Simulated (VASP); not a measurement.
# MgZn4O (P-6m2) in VASP: notebook, part 2 of 3

VASP 6.6.1. The steps go on from the part before.

## (3) Single point, PBE

This run uses another cell than the first one, of 15.67 Å³/atom, 1.051 times its volume.

File INCAR:

```
ALGO = Normal ; EDIFF = 1E-6
ENCUT = 600 ; GGA = PE
GGA_COMPAT = F ; ISIF = 2
ISMEAR = 0 ; LASPH = T
LCHARG = F ; LREAL = F
LWAVE = F ; NBANDS = 41
NELM = 120 ; PREC = Accurate
SIGMA = 0.2
```

File KPOINTS:

```
k-points
0
Gamma
  4 4 4
```

File POSCAR:

```
MgZn4O
1.0
    5.3084918334     -0.0000000031      0.0000000000
   -2.6542459140      4.5972887850      0.0000000000
    0.0000000000      0.0000000000      3.8514410607
Mg Zn O
1 4 1
Direct
    0.0000000000      0.0000000000      0.0000000000
    0.6666666667      0.3333333333      0.0000000000
    0.4955357205      0.9910714410      0.5000000000
    0.0089285590      0.5044642795      0.5000000000
    0.4955357205      0.5044642795      0.5000000000
    0.3333333333      0.6666666667      0.0000000000
```

Potentials or basis: VASP PAW PBE potentials, release 64 (Mg_sv, Zn, O).

Launch:

```console
> cat potpaw_PBE.64/Mg_sv/POTCAR potpaw_PBE.64/Zn/POTCAR potpaw_PBE.64/O/POTCAR > POTCAR
> mpirun -np 1 vasp_std > vasp.out
```

OUTCAR:

```text
EDIFF = 1E-6
   ENCUT = 600
   GGA = PE
   ISIF = 2
   ISMEAR = 0
   LASPH = T
   LREAL = F
   NELM = 120
   PREC = Accurate

 ion  position               nearest neighbor table
   1  0.000  0.000  0.000-
   2  0.667  0.333  0.000-   3 2.49   3 2.49   4 2.49   4 2.49   5 2.49   5 2.49
   3  0.496  0.991  0.500-   6 2.44   6 2.44   2 2.49   2 2.49   5 2.58   4 2.58   5 2.73   4 2.73

   4  0.009  0.504  0.500-   6 2.44   6 2.44   2 2.49   2 2.49   3 2.58   5 2.58   3 2.73   5 2.73

   5  0.496  0.504  0.500-   6 2.44   6 2.44   2 2.49   2 2.49   3 2.58   4 2.58   3 2.73   4 2.73

   6  0.333  0.667  0.000-   3 2.44   3 2.44   4 2.44   4 2.44   5 2.44   5 2.44

  LATTYP: Found a hexagonal cell.
 ALAT       =     5.3084918334
 C/A-ratio  =     0.7255245334

  Lattice vectors:

 A1 = (   5.3084918334,  -0.0000000031,   0.0000000000)
 A2 = (  -2.6542459140,   4.5972887850,   0.0000000000)
 A3 = (   0.0000000000,   0.0000000000,   3.8514410607)

Analysis of symmetry for initial positions (statically):
=====================================================================
 Subroutine PRICEL returns:
 Original cell was already a primitive cell.

 Routine SETGRP: Setting up the symmetry group for a
 hexagonal supercell.

 Subroutine GETGRP returns: Found 12 space group operations
 (whereof 12 operations were pure point group operations)
 out of a pool of 24 trial point group operations.

The static configuration has the point symmetry D_3h.

Analysis of symmetry for dynamics (positions and initial velocities):
=====================================================================
 Subroutine PRICEL returns:
 Original cell was already a primitive cell.

 Routine SETGRP: Setting up the symmetry group for a
 hexagonal supercell.

 Subroutine GETGRP returns: Found 12 space group operations
 (whereof 12 operations were pure point group operations)
 out of a pool of 24 trial point group operations.

The dynamic configuration has the point symmetry D_3h.

 Subroutine INISYM returns: Found 12 space group operations
 (whereof 12 operations are pure point group operations),
 and found     1 'primitive' translations

----------------------------------------------------------------------------------------

                                     Primitive cell

  volume of cell :      93.9931

  direct lattice vectors                    reciprocal lattice vectors
     5.308491833 -0.000000003  0.000000000     0.188377421  0.108759755  0.000000000
    -2.654245914  4.597288785  0.000000000     0.000000000  0.217519509  0.000000000
     0.000000000  0.000000000  3.851441061     0.000000000  0.000000000  0.259643075

  length of vectors
     5.308491833  5.308491833  3.851441061     0.217519509  0.217519509  0.259643075

  position of ions in fractional coordinates (direct lattice)
     0.000000000  0.000000000  0.000000000
     0.666666667  0.333333333  0.000000000
     0.495535721  0.991071441  0.500000000
     0.008928559  0.504464279  0.500000000
     0.495535721  0.504464279  0.500000000
     0.333333333  0.666666667  0.000000000

  ion indices of the primitive-cell ions
   primitive index   ion index
                 1           1
[... 36 lines left out ...]
  0.500000  0.000000  0.000000      3.000000
  0.250000  0.250000  0.000000      6.000000
  0.000000  0.000000  0.250000      2.000000
  0.250000  0.000000  0.250000     12.000000
  0.500000  0.000000  0.250000      6.000000
  0.250000  0.250000  0.250000     12.000000
  0.000000  0.000000  0.500000      1.000000
  0.250000  0.000000  0.500000      6.000000
  0.500000  0.000000  0.500000      3.000000
  0.250000  0.250000  0.500000      6.000000
   k-points           NKPTS =     12   k-points in BZ     NKDIM =     12   number of bands    NBANDS=     41
   number of dos      NEDOS =    301   number of ions     NIONS =      6
   total plane-waves  NPLWV =  56448
   dimension x,y,z NGX =    42 NGY =   42 NGZ =   32
   dimension x,y,z NGXF=    84 NGYF=   84 NGZF=   64
   ions per type =               1   4   1
   NGX,Y,Z   is equivalent  to a cutoff of  13.15, 13.15, 13.81 a.u.
   NGXF,Y,Z  is equivalent  to a cutoff of  26.31, 26.31, 27.63 a.u.
 SYSTEM =  unknown system
   PREC   = accura    normal or accurate (medium, high low for compatibility)
   ISTART =      0    job   : 0-new  1-cont  2-samecut
   ICHARG =      2    charge: 1-file 2-atom 10-const
   ISPIN  =      1    spin polarized calculation?
   LNONCOLLINEAR =      F non collinear calculations
   LSORBIT =      F    spin-orbit coupling
   LASPH  =      T    aspherical Exc in radial PAW
   ENCUT  =  600.0 eV  44.10 Ry    6.64 a.u.  10.60 10.60  7.69*2*pi/ulx,y,z
   NELM   =    120;   NELMIN=  2; NELMDL= -5     # of ELM steps
   EDIFF  = 0.1E-05   stopping-criterion for ELM
   LREAL  =      F    real-space projection
   EDIFFG = 0.1E-04   stopping-criterion for IOM
   NSW    =      0    number of steps for IOM
   IBRION =     -1    ionic relax: 0-MD 1-quasi-New 2-CG
   NFREE  =      0    steps in history (QN), initial steepest desc. (CG)
   ISIF   =      2    stress and relaxation
   ISYM   =      2    0-nonsym 1-usesym 2-fastsym
   POTIM  = 0.5000    time-step for ionic-motion
   TEBEG  =    0.0;   TEEND  =   0.0 temperature during run
   PSTRESS=    0.0 pullay stress
   NELECT =      64.0000    total number of electrons
   NUPDOWN=      -1.0000    fix difference up-down
   EMIN   =  10.00;   EMAX   =-10.00  energy-range for DOS
   EFERMI =   0.00;   METHOD = LEGACY
   ISMEAR =     0;   SIGMA  =   0.20  broadening in eV -4-tet -1-fermi 0-gaus
   EFERMI_NEDOS =   21; number of points for ismear=-14 and -15
   IALGO  =     38    algorithm
   IMIX   =      4    mixing-type and parameters
     AMIX     =   0.40;   BMIX     =  1.00
     AMIX_MAG =   1.60;   BMIX_MAG =  1.00
  volume/ion in A,a.u.               =      15.67       105.72
  Fermi-wavevector in a.u.,A,eV,Ry     =   1.440244  2.721667 28.222605  2.074303
  Thomas-Fermi vector in A             =   2.559010
   LORBIT       =      0    0 simple, 1 ext, 2 COOP (PROOUT), +10 PAW based schemes
   GGA     = PE    functional components
   LHFCALC =     F    Hartree Fock is set to
   AEXX    =    0.0000 exact exchange contribution
   IVDW    =     0    specifies the selected vdW correction
   LEPSILON=     F    determine dielectric tensor
   LRPA    =     F    only Hartree local field effects (RPA)
 non-spin polarized calculation
 Gauss-broadening in eV      SIGMA  =   0.20
  energy-cutoff  :      600.00
  volume of cell :       93.99
 maximum number of plane-waves:      3183
   NGX = 21   NGY = 21   NGZ = 15

 number of electron      64.0000008 magnetization

 Free energy of the ion-electron system (eV)
  ---------------------------------------------------
  ext. energy  EPLUGINS =         0.00000000
  ---------------------------------------------------
  free energy    TOTEN  =       -11.21221006 eV

  energy without entropy =      -11.18554553  energy(sigma->0) =      -11.19887780

 E-fermi :   2.5490     XC(G=0): -10.6649

 val. band max:        2.4371043374   @ k =   0.5000   0.0000   0.2500
 cond. band min:       2.6597663725   @ k =   0.0000   0.0000   0.2500
 fundamental gap:      0.2226620352
 Fermi energy:         2.5489754267

 k-point     1 :       0.0000    0.0000    0.0000
  band No.  band energies     occupation
      1     -74.0701      2.00000
      2     -40.8354      2.00000
      3     -40.8354      2.00000
      4     -40.8322      2.00000
      5     -15.1138      2.00000
      6      -6.4427      2.00000
[... 517 lines left out ...]
     40      10.0469      0.00000
     41      11.0811      0.00000

------------------------ aborting loop because EDIFF is reached ----------------------------------------

  FORCE on cell =-STRESS in cart. coord.  units (eV):
  Direction    XX          YY          ZZ          XY          YZ          ZX
  --------------------------------------------------------------------------------------
  -------------------------------------------------------------------------------------
  Total        0.4354705      0.4354705     -0.3052948      0.0000000      0.0000000      0.0000000
  in kB        7.4228914      7.4228914     -5.2039580      0.0000000      0.0000000      0.0000000
  external PRESSURE =       3.2139416 kB  Pullay stress =       0.0000000 kB

 VOLUME and BASIS-vectors are now :
 -----------------------------------------------------------------------------
  energy-cutoff  :      600.00
  volume of cell :       93.99
      direct lattice vectors                 reciprocal lattice vectors
     5.308491833 -0.000000003  0.000000000     0.188377421  0.108759755  0.000000000
    -2.654245914  4.597288785  0.000000000     0.000000000  0.217519509  0.000000000
     0.000000000  0.000000000  3.851441061     0.000000000  0.000000000  0.259643075

 POSITION                                       TOTAL-FORCE (eV/Angst)
 -----------------------------------------------------------------------------------
      0.00000      0.00000      0.00000        -0.000000     -0.000000     -0.000000
      2.65425      1.53243      0.00000        -0.000000     -0.000000     -0.000000
      0.00000      4.55624      1.92572        -0.000000     -0.040544      0.000000
     -1.29158      2.31917      1.92572         0.035112      0.020272      0.000000
      1.29158      2.31917      1.92572        -0.035112      0.020272      0.000000
      0.00000      3.06486      0.00000        -0.000000     -0.000000     -0.000000
 -----------------------------------------------------------------------------------
    total drift:                                0.000001     -0.000000      0.000000

  FREE ENERGIE OF THE ION-ELECTRON SYSTEM (eV)
  ---------------------------------------------------
  free  energy   TOTEN  =       -11.2122100627 eV

  energy  without entropy=      -11.1855455327  energy(sigma->0) =      -11.19887780
```

OSZICAR:

```text
N       E                     dE             d eps       ncg     rms          rms(c)
DAV:   1     0.614830153360E+03    0.61483E+03   -0.34149E+04   984   0.250E+03
DAV:   2     0.555766705823E+02   -0.55925E+03   -0.53469E+03   992   0.549E+02
DAV:   3    -0.105528545549E+02   -0.66130E+02   -0.63109E+02  1120   0.175E+02
DAV:   4    -0.140301115063E+02   -0.34773E+01   -0.34543E+01  1257   0.360E+01
DAV:   5    -0.140674432138E+02   -0.37332E-01   -0.37314E-01  1116   0.358E+00    0.115E+01
DAV:   6    -0.122064157256E+02    0.18610E+01   -0.11623E+01  1505   0.567E+01    0.108E+01
DAV:   7    -0.112684375755E+02    0.93798E+00   -0.37146E+00  1190   0.154E+01    0.414E+00
DAV:   8    -0.112216302118E+02    0.46807E-01   -0.65805E-01   997   0.601E+00    0.148E+00
DAV:   9    -0.112128657179E+02    0.87645E-02   -0.39534E-02  1321   0.369E+00    0.287E-01
DAV:  10    -0.112121791412E+02    0.68658E-03   -0.81426E-03  1137   0.189E+00    0.153E-01
DAV:  11    -0.112122778558E+02   -0.98715E-04   -0.18707E-03  1041   0.336E-01    0.886E-02
DAV:  12    -0.112122045573E+02    0.73298E-04   -0.20547E-04  1242   0.214E-01    0.223E-02
DAV:  13    -0.112122119666E+02   -0.74092E-05   -0.66504E-05  1027   0.534E-02    0.121E-02
DAV:  14    -0.112122102781E+02    0.16884E-05   -0.12905E-05  1214   0.389E-02    0.380E-03
DAV:  15    -0.112122100627E+02    0.21539E-06   -0.22903E-06   663   0.223E-02
   1 F= -.11212210E+02 E0= -.11198878E+02  d E =-.266645E-01
```

Run time: 31 s. Hardware: 1 thread of Intel Xeon 6975P-C (Granite Rapids), shared host; peak memory 0.24 GiB.

What came out:

| Quantity | Value |
| --- | --- |
| Free energy | -11.2122 eV |
| Pressure | 0.3 GPa |
| Largest force | 0.041 eV/Å |
| Band gap on the k mesh | zero (band 32 reaches 3.43 eV, above the bottom of band 33 at 2.16 eV) |

Forces on the atoms (eV/Å):
```
Mg   0.000  0.000  0.000
Zn   0.000  0.000  0.000
Zn   0.000 -0.041  0.000
Zn   0.035  0.020  0.000
Zn  -0.035  0.020  0.000
O    0.000  0.000  0.000
```

Stress tensor (GPa, compression positive):
```
 0.74  0.00  0.00
 0.00  0.74  0.00
 0.00  0.00 -0.52
```

Caveat: the k points lie up to 0.41 Å⁻¹ apart; the cutoff is under 1.25 times the usual one of these potentials, so pressure, stress and relaxed cells hold a basis-set (Pulay) error.

(Continued in part 3 of 3.)

The «fundamental gap» in VASP's log is the distance between the sampled levels on either side of the Fermi energy, which even a metal has on a finite mesh.

Refining the calculation:

There is a fault in the input of one of the VASP runs behind these results (MgZn4O, PBE, 4×4×4 mesh, Mg_sv). ENCUT = 600 eV leaves little margin over the default cutoff (ENMAX) of the Mg_sv potential. An incomplete basis shows most in the stress, where it acts as a false pressure (Pulay stress), and so also in a relaxed cell. The usual choice for stresses is about 1.3 times the largest ENMAX.

So the calculation was run again with this line in the INCAR, all else as before:

```
ENCUT = 650
```

|  | first run | second run |
| --- | --- | --- |
| pressure (GPa) | 0.32 | 0.27 |
| largest force on an atom (eV/Å) | 0.041 | 0.040 |

Here the changes are small in absolute terms, which could only be known by checking.

Both runs used VASP 6.6.1, the later one in a build with local bug fixes that don't change this comparison. The second took 56 s on one core of an Intel Xeon 6975P-C, on a shared host.
